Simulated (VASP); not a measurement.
# Ru (a cell with a defect): single point with PBE

System: Ru (a cell with a defect).

```
Ru
1.0
     5.48306    0.00000    0.00000
    -2.74153    4.74847    0.00000
     0.00000    0.00000    8.70864
Ru
15
Direct
  0.16969 0.32895 0.13078
  0.20726 0.28899 0.56306
  0.32975 0.16881 0.86348
  0.16677 0.84340 0.11996
  0.32826 0.68871 0.36683
  0.17343 0.81037 0.62582
  0.33211 0.65761 0.87589
  0.65592 0.33253 0.11966
  0.80824 0.17040 0.36680
  0.68740 0.32518 0.62568
  0.84150 0.16690 0.87534
  0.66400 0.83532 0.12241
  0.83121 0.66859 0.37264
  0.67084 0.82719 0.62169
  0.83483 0.66425 0.87362
```

```json
{"Program": "VASP 6.6.1", "Task": "single point", "Functional": "PBE", "Potentials or basis": "VASP PAW PBE potentials, release 64 (Ru_pv)", "Cutoff": "400 eV", "k mesh": "4 × 4 × 2", "Occupations": "fermi-dirac, width 0.5 eV", "Spin": "no spin polarisation"}
```

```json
{
 "Pressure": "-5.7 GPa",
 "Largest force": "1.247 eV/Å",
 "Band gap on the k mesh": "zero (bands 105 and 106 overlap by 1.11 eV)"
}
```

Forces on the atoms (eV/Å):
```
Ru   0.010 -0.006 -0.195
Ru  -0.612  0.369  1.022
Ru   0.073 -0.036  0.030
Ru   0.048 -0.023 -0.018
Ru   0.162 -0.120 -0.039
Ru  -0.038  0.108 -0.138
Ru   0.032 -0.009 -0.109
Ru   0.038 -0.030 -0.015
Ru   0.197 -0.085 -0.040
Ru  -0.108 -0.021 -0.135
Ru   0.019 -0.025 -0.099
Ru   0.034 -0.025 -0.033
Ru   0.103 -0.061 -0.090
Ru   0.016 -0.016 -0.069
Ru   0.028 -0.019 -0.071
```

Stress tensor (GPa, compression positive):
```
-5.00 -0.72  1.24
-0.72 -5.86 -0.72
 1.24 -0.72 -6.33
```

Levels at points of the mesh, in eV from the Fermi level:
```
           k point  band 102  band 103  band 104  band 105  band 106  band 107  band 108  band 109  band 110  band 111
(0.00, 0.00, 0.00)      0.06      0.13      0.39      0.43      0.59      0.67      0.92      0.94      1.04      1.13
(0.50, 0.00, 0.00)     -0.74     -0.57     -0.42     -0.39     -0.27     -0.15     -0.08      0.04      0.34      0.43
(0.00, 0.50, 0.00)     -0.74     -0.57     -0.42     -0.39     -0.28     -0.16     -0.08      0.05      0.34      0.44
(0.50, 0.50, 0.00)     -0.72     -0.63     -0.57     -0.38     -0.38     -0.27     -0.16      0.08      0.16      0.31
(0.00, 0.00, 0.50)      0.32      0.53      0.69      0.74      0.78      0.85      0.92      0.95      1.01      1.10
(0.50, 0.00, 0.50)     -0.61     -0.56     -0.39     -0.26     -0.20     -0.14     -0.09      0.01      0.09      0.15
(0.00, 0.50, 0.50)     -0.61     -0.57     -0.39     -0.26     -0.20     -0.15     -0.08      0.00      0.09      0.15
(0.50, 0.50, 0.50)     -0.67     -0.62     -0.60     -0.38     -0.35      0.00      0.06      0.08      0.19      0.20
```

Run time: 32 min on 1 thread of Intel Xeon 8259CL (shared host), peak memory 0.42 GiB.

Caveat: the k points lie up to 0.36 Å⁻¹ apart, too coarse for converged energies and pressures of a metal; so wide a smearing shifts energies and pressures.

A second look at the settings:

The output of the VASP run above holds a warning:

```
Your highest band is occupied at some k-points! Unless you are
performing a calculation for an insulator or semiconductor, without
unoccupied bands, you have included TOO FEW BANDS!! Please increase
the parameter NBANDS in file INCAR to ensure that the highest band
is unoccupied at all k-points. It is always recommended to include
a few unoccupied bands to accelerate the convergence of
molecular-dynamics runs (even for insulators or semiconductors),
since the presence of unoccupied bands improves wavefunction
prediction and helps to suppress 'band-crossings'.
```

With 118 bands the highest one wasn't always empty. A run without an empty band can't tell whether further states should be occupied, and if they should, its results are off.

The run was repeated with this line in the INCAR, all else as before:

```
NBANDS = 166
```

The warning no longer appears.

|  | first run | second run |
| --- | --- | --- |
| energy per atom, σ → 0 (eV) | -8.9703 | -8.9464 |
| pressure (GPa) | -5.73 | -4.56 |
| largest force on an atom (eV/Å) | 1.247 | 1.241 |

With the change the energy per atom rises by 0.0239 eV and the pressure rises by 1.17 GPa. As far as this setting goes, the second run's values are the better ones. The other settings and the input cell are as before, and weren't tested.

Both runs used VASP 6.6.1, the later one in a build with local bug fixes that don't change this comparison. The second took 14 min on one core of an Intel Xeon Platinum 8375C, on a shared host.

The calculation was started with:

```sh
cat potpaw_PBE.64/Ru_pv/POTCAR > POTCAR
mpirun -np 1 vasp_std > vasp.out
```
